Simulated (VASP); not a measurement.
# CdS (P6_3mc) in VASP: dielectric tensor with r2SCAN

Aim: the dielectric tensor of CdS with r2SCAN.

All numbers are computed with VASP 6.6.1; they aren't measurements. Logs are shortened: lines on timing, memory, paths and dates and some standing lists are left out, and cuts for length are marked.

**1. The cell of the first run**

The structure is hexagonal, space group P6_3mc (No. 186). The conventional cell has a = 4.165 Å, b = 4.165 Å, c = 6.969 Å, α = 90.00°, β = 90.00°, γ = 120.00°. Within 3.4 Å of Cd (site symmetry 3m) lie 4 S at 2.57 to 2.58 Å. S (site symmetry 3m) has 4 Cd at 2.57 to 2.58 Å within 3.4 Å.

**2. Dielectric tensor, r2SCAN (uniaxial z strain +3.0%)**

INCAR

```
PREC = Accurate ; ENCUT = 520
EDIFF = 1E-8 ; ISMEAR = 0
SIGMA = 0.01 ; LREAL = F
LASPH = T ; NELM = 100
ALGO = Normal ; ISIF = 2
LWAVE = F ; LCHARG = F
METAGGA = R2SCAN ; LMIXTAU = T
LCALCEPS = T
```

KPOINTS

```
regular mesh
0
Gamma
  6 6 4
```

POSCAR

```
CdS
1.0
    4.1646012827      0.0000000000      0.0000000000
   -2.0823006414      3.6066505075      0.0000000000
    0.0000000000      0.0000000000      6.9689908047
Cd S
2 2
Direct
    0.3333333333      0.6666666667      0.0020941798
    0.6666666667      0.3333333333      0.5020941798
    0.3333333333      0.6666666667      0.3729058202
    0.6666666667      0.3333333333      0.8729058202
```

Potentials or basis: VASP PAW PBE potentials, release 64 (Cd, S).

The run is started by

```bash
> cat potpaw_PBE.64/Cd/POTCAR potpaw_PBE.64/S/POTCAR > POTCAR
> mpirun -np 1 vasp_std > vasp.out
```

OUTCAR:

```text
PREC = Accurate
   ENCUT = 520
   EDIFF = 1E-8
   ISMEAR = 0
   LREAL = F
   LASPH = T
   NELM = 100
   ISIF = 2
   METAGGA = R2SCAN

 ion  position               nearest neighbor table
   1  0.333  0.667  0.002-   4 2.57   4 2.57   4 2.57   3 2.58
   2  0.667  0.333  0.502-   3 2.57   3 2.57   3 2.57   4 2.58
   3  0.333  0.667  0.373-   2 2.57   2 2.57   2 2.57   1 2.58
   4  0.667  0.333  0.873-   1 2.57   1 2.57   1 2.57   2 2.58

  LATTYP: Found a hexagonal cell.
 ALAT       =     4.1646012827
 C/A-ratio  =     1.6733872781

  Lattice vectors:

 A1 = (   4.1646012827,   0.0000000000,   0.0000000000)
 A2 = (  -2.0823006414,   3.6066505075,   0.0000000000)
 A3 = (   0.0000000000,   0.0000000000,   6.9689908047)

Analysis of symmetry for initial positions (statically):
=====================================================================
 Subroutine PRICEL returns:
 Original cell was already a primitive cell.

 Routine SETGRP: Setting up the symmetry group for a
 hexagonal supercell.

 Subroutine GETGRP returns: Found 12 space group operations
 (whereof  6 operations were pure point group operations)
 out of a pool of 24 trial point group operations.

The static configuration has the point symmetry C_3v.
 The point group associated with its full space group is C_6v.

Analysis of symmetry for dynamics (positions and initial velocities):
=====================================================================
 Subroutine PRICEL returns:
 Original cell was already a primitive cell.

 Routine SETGRP: Setting up the symmetry group for a
 hexagonal supercell.

 Subroutine GETGRP returns: Found 12 space group operations
 (whereof  6 operations were pure point group operations)
 out of a pool of 24 trial point group operations.

The dynamic configuration has the point symmetry C_3v.
 The point group associated with its full space group is C_6v.

 Subroutine INISYM returns: Found 12 space group operations
 (whereof  6 operations are pure point group operations),
 and found     1 'primitive' translations

----------------------------------------------------------------------------------------

                                     Primitive cell

  volume of cell :     104.6761

  direct lattice vectors                    reciprocal lattice vectors
     4.164601283  0.000000000  0.000000000     0.240119025  0.138632784  0.000000000
    -2.082300641  3.606650507  0.000000000     0.000000000  0.277265568  0.000000000
     0.000000000  0.000000000  6.968990805     0.000000000  0.000000000  0.143492799

  length of vectors
     4.164601283  4.164601283  6.968990805     0.277265568  0.277265568  0.143492799

  position of ions in fractional coordinates (direct lattice)
     0.333333333  0.666666667  0.002094180
     0.666666667  0.333333333  0.502094180
     0.333333333  0.666666667  0.372905820
     0.666666667  0.333333333  0.872905820

  ion indices of the primitive-cell ions
   primitive index   ion index
                 1           1
                 2           2
                 3           3
                 4           4

----------------------------------------------------------------------------------------

 KPOINTS: regular mesh

Automatic generation of k-mesh.
 Grid dimensions read from file:
 generate k-points for:    6    6    4

 Generating k-lattice:

  Cartesian coordinates                     Fractional coordinates (reciprocal lattice)
     0.040019838  0.023105464  0.000000000     0.166666667  0.000000000  0.000000000
     0.000000000  0.046210928  0.000000000     0.000000000  0.166666667  0.000000000
     0.000000000  0.000000000  0.035873200     0.000000000  0.000000000  0.250000000

  Length of vectors
[... 40 lines left out ...]
   NGXF,Y,Z  is equivalent  to a cutoff of  25.55, 25.55, 25.76 a.u.
 SYSTEM =  unknown system
   PREC   = accura    normal or accurate (medium, high low for compatibility)
   ISTART =      0    job   : 0-new  1-cont  2-samecut
   ICHARG =      2    charge: 1-file 2-atom 10-const
   ISPIN  =      1    spin polarized calculation?
   LNONCOLLINEAR =      F non collinear calculations
   LSORBIT =      F    spin-orbit coupling
   LASPH  =      T    aspherical Exc in radial PAW
   ENCUT  =  520.0 eV  38.22 Ry    6.18 a.u.   7.74  7.74 12.96*2*pi/ulx,y,z
   NELM   =    100;   NELMIN=  2; NELMDL= -5     # of ELM steps
   EDIFF  = 0.1E-07   stopping-criterion for ELM
   LREAL  =      F    real-space projection
   EDIFFG = 0.1E-06   stopping-criterion for IOM
   NSW    =      0    number of steps for IOM
   IBRION =     -1    ionic relax: 0-MD 1-quasi-New 2-CG
   NFREE  =      0    steps in history (QN), initial steepest desc. (CG)
   ISIF   =      2    stress and relaxation
   ISYM   =      2    0-nonsym 1-usesym 2-fastsym
   POTIM  = 0.5000    time-step for ionic-motion
   TEBEG  =    0.0;   TEEND  =   0.0 temperature during run
   PSTRESS=    0.0 pullay stress
   NELECT =      36.0000    total number of electrons
   NUPDOWN=      -1.0000    fix difference up-down
   EMIN   =  10.00;   EMAX   =-10.00  energy-range for DOS
   EFERMI =   0.00;   METHOD = LEGACY
   ISMEAR =     0;   SIGMA  =   0.01  broadening in eV -4-tet -1-fermi 0-gaus
   EFERMI_NEDOS =   21; number of points for ismear=-14 and -15
   IALGO  =     38    algorithm
   IMIX   =      4    mixing-type and parameters
     AMIX     =   0.40;   BMIX     =  1.00
     AMIX_MAG =   1.60;   BMIX_MAG =  1.00
  volume/ion in A,a.u.               =      26.17       176.60
  Fermi-wavevector in a.u.,A,eV,Ry     =   1.146991  2.167498 17.899655  1.315588
  Thomas-Fermi vector in A             =   2.283673
   LORBIT       =      0    0 simple, 1 ext, 2 COOP (PROOUT), +10 PAW based schemes
   METAGGA = R2SCAN    functional components
   LHFCALC =     F    Hartree Fock is set to
   AEXX    =    0.0000 exact exchange contribution
   IVDW    =     0    specifies the selected vdW correction
   LEPSILON=     F    determine dielectric tensor
   LRPA    =     F    only Hartree local field effects (RPA)
   LRPA       =     F
 non-spin polarized calculation
 Gauss-broadening in eV      SIGMA  =   0.01
  energy-cutoff  :      520.00
  volume of cell :      104.68
 maximum number of plane-waves:      2844
 NGX is ok and might be reduce to    32

 Total electronic dipole moment: p[elc]=(    -0.00001     0.02483     6.78236 ) |e| Angst

 Total electronic dipole moment: p[elc]=(     0.00000     0.00000     6.78237 ) |e| Angst

 number of electron      36.0000001 magnetization

 Free energy of the ion-electron system (eV)
  ---------------------------------------------------
  ext. energy  EPLUGINS =         0.00000000
  ---------------------------------------------------
  free energy    TOTEN  =       -59.42858436 eV

  energy without entropy =      -59.42858436  energy(sigma->0) =      -59.42858436

 E-fermi :   0.7220     XC(G=0):  -9.4667

 val. band max:        0.6407381248   @ k =   0.0000   0.0000   0.0000
 cond. band min:   10000.0000000000   @ k =   0.0000   0.0000   0.0000
 fundamental gap:   9999.3592618752
 Fermi energy:         0.7220334689

 k-point     1 :       0.0000    0.0000    0.0000
  band No.  band energies     occupation
      1     -11.9469      2.00000
      2     -11.5761      2.00000
      3      -7.1782      2.00000
      4      -7.1614      2.00000
      5      -7.1613      2.00000
      6      -7.0827      2.00000
[... 589 lines left out ...]
     21   10000.0000      0.00000
     22   10000.0000      0.00000

 [... further k-points ...]

------------------------ aborting loop because EDIFF is reached ----------------------------------------

            Ionic dipole moment: p[ion]=(     0.00000     0.00000   -31.18533 ) |e| Angst

 Total electronic dipole moment: p[elc]=(    -0.00000    -0.00000     6.80867 ) |e| Angst

 MACROSCOPIC STATIC DIELECTRIC TENSOR (including local field effects)
 ------------------------------------------------------
           5.293257    -0.000000     0.000000
          -0.000000     5.293257     0.000000
           0.000000     0.000000     5.545596
 ------------------------------------------------------

 PIEZOELECTRIC TENSOR (including local field effects) (e Angst)
          XX          YY          ZZ          XY          YZ          ZX
  --------------------------------------------------------------------------------
  x     0.00000     0.00000     0.00000     0.00000    -0.00000     2.31637
  y    -0.00000     0.00000     0.00000     0.00000     2.31637    -0.00000
  z     2.13542     2.13542    -4.42218    -0.00000     0.00000     0.00000

 PIEZOELECTRIC TENSOR (including local field effects) (C/m^2)
          XX          YY          ZZ          XY          YZ          ZX
  --------------------------------------------------------------------------------
  x     0.00000     0.00000     0.00000     0.00000    -0.00000     0.35454
  y    -0.00000     0.00000     0.00000     0.00000     0.35454    -0.00000
  z     0.32685     0.32685    -0.67686    -0.00000     0.00000     0.00000

 BORN EFFECTIVE CHARGES (including local field effects) (in |e|, cummulative output)
 ---------------------------------------------------------------------------------
 ion    1
    1     2.16089    -0.00000     0.00000
    2    -0.00000     2.16089     0.00000
    3     0.00000     0.00000     2.29869
 ion    2
    1     2.16089    -0.00000    -0.00000
    2    -0.00000     2.16089    -0.00000
    3    -0.00000     0.00000     2.29869
 ion    3
    1    -2.16089     0.00000    -0.00000
    2     0.00000    -2.16089     0.00000
    3    -0.00000    -0.00000    -2.29869
 ion    4
    1    -2.16089     0.00000     0.00000
    2     0.00000    -2.16089     0.00000
    3     0.00000     0.00000    -2.29869

  FORCE on cell =-STRESS in cart. coord.  units (eV):
  Direction    XX          YY          ZZ          XY          YZ          ZX
  --------------------------------------------------------------------------------------
  -------------------------------------------------------------------------------------
  Total       -0.6081109     -0.6081109     -1.6155820      0.0000000      0.0000000      0.0000000
  in kB       -9.3077779     -9.3077779    -24.7281837      0.0000000      0.0000000      0.0000000
  external PRESSURE =     -14.4479132 kB  Pullay stress =       0.0000000 kB

 VOLUME and BASIS-vectors are now :
 -----------------------------------------------------------------------------
  energy-cutoff  :      520.00
  volume of cell :      104.68
      direct lattice vectors                 reciprocal lattice vectors
     4.164601283  0.000000000  0.000000000     0.240119025  0.138632784  0.000000000
    -2.082300641  3.606650507  0.000000000     0.000000000  0.277265568  0.000000000
     0.000000000  0.000000000  6.968990805     0.000000000  0.000000000  0.143492799

 POSITION                                       TOTAL-FORCE (eV/Angst)
 -----------------------------------------------------------------------------------
     -0.00000      2.40443      0.01459        -0.000000     -0.000000      0.002350
      2.08230      1.20222      3.49909         0.000000      0.000000      0.002350
     -0.00000      2.40443      2.59878        -0.000000      0.000000     -0.002350
      2.08230      1.20222      6.08327        -0.000000      0.000000     -0.002350
 -----------------------------------------------------------------------------------
    total drift:                               -0.000000      0.000000      0.004756

  FREE ENERGIE OF THE ION-ELECTRON SYSTEM (eV)
  ---------------------------------------------------
  free  energy   TOTEN  =       -59.4285843582 eV

  energy  without entropy=      -59.4285843582  energy(sigma->0) =      -59.42858436
```

Run time: 2.2 h. Hardware: 1 thread of Oxide Virtual Turin-like, shared host; peak memory 0.76 GiB.

Results:

- Band gap on the k mesh: 1.49 eV
- Electronic dielectric tensor (diagonal): 5.29, 5.29, 5.55
- Born charges (mean of the diagonal): Cd +2.21; S -2.21 e

Electronic dielectric tensor:
```
5.29 0.00 0.00
0.00 5.29 0.00
0.00 0.00 5.55
```

Born effective charge tensors (e):
atom 1, Cd
```
2.16 0.00 0.00
0.00 2.16 0.00
0.00 0.00 2.30
```
atom 2, Cd
```
2.16 0.00 0.00
0.00 2.16 0.00
0.00 0.00 2.30
```
atom 3, S
```
-2.16  0.00  0.00
 0.00 -2.16  0.00
 0.00  0.00 -2.30
```
atom 4, S
```
-2.16  0.00  0.00
 0.00 -2.16  0.00
 0.00  0.00 -2.30
```

Dipole moments of the cell (e·Å, modulo the quantum; the electronic one includes what the last applied field induces): ionic 0.000, 0.000, -31.185; electronic 0.000, 0.000, 6.809

Caveat: the cell differs from its parent crystal (uniaxial z strain +3.0%); the PAW data sets were made with another functional, which shifts forces and pressure a little.

Where the log of VASP gives a gap of about 10000 eV, its empty bands hold a placeholder energy. The results here don't use that gap.

Follow-up:

There is a warning in the output of the VASP run above:

```
One or more components of EFIELD_PEAD are too large for comfort. In
all probability, you are too near to the onset of Zener tunneling.
Possible SOLUTIONS:
) Choose a smaller electric field.
) Use a less dense grid of k-points.
```

The finite field is too strong for this gap and k mesh. Near the onset of Zener tunnelling the polarised state is no longer stable, and the response needn't be linear. A weaker field also needs a tight EDIFF, as the signal shrinks with it.

So the calculation was run again with this line in the INCAR, all else as before:

```
EFIELD_PEAD = 0.002 0.002 0.002
```

The warning no longer appears.

|  | first run | second run |
| --- | --- | --- |
| electronic dielectric constant, mean of the diagonal | 5.38 | 5.37 |
| largest Born charge in size, mean of the diagonal (e) | 2.21 | 2.26 |

With the change the largest Born charge rises by 0.05 e. The weaker field's signal is nearer the noise of the electronic convergence, so the difference is a guide to the uncertainty rather than a correction.

Both runs used VASP 6.6.1, the later one in a build with local bug fixes that don't change this comparison. The second took 38 min on one core of an Intel Xeon 6975P-C, on a shared host.
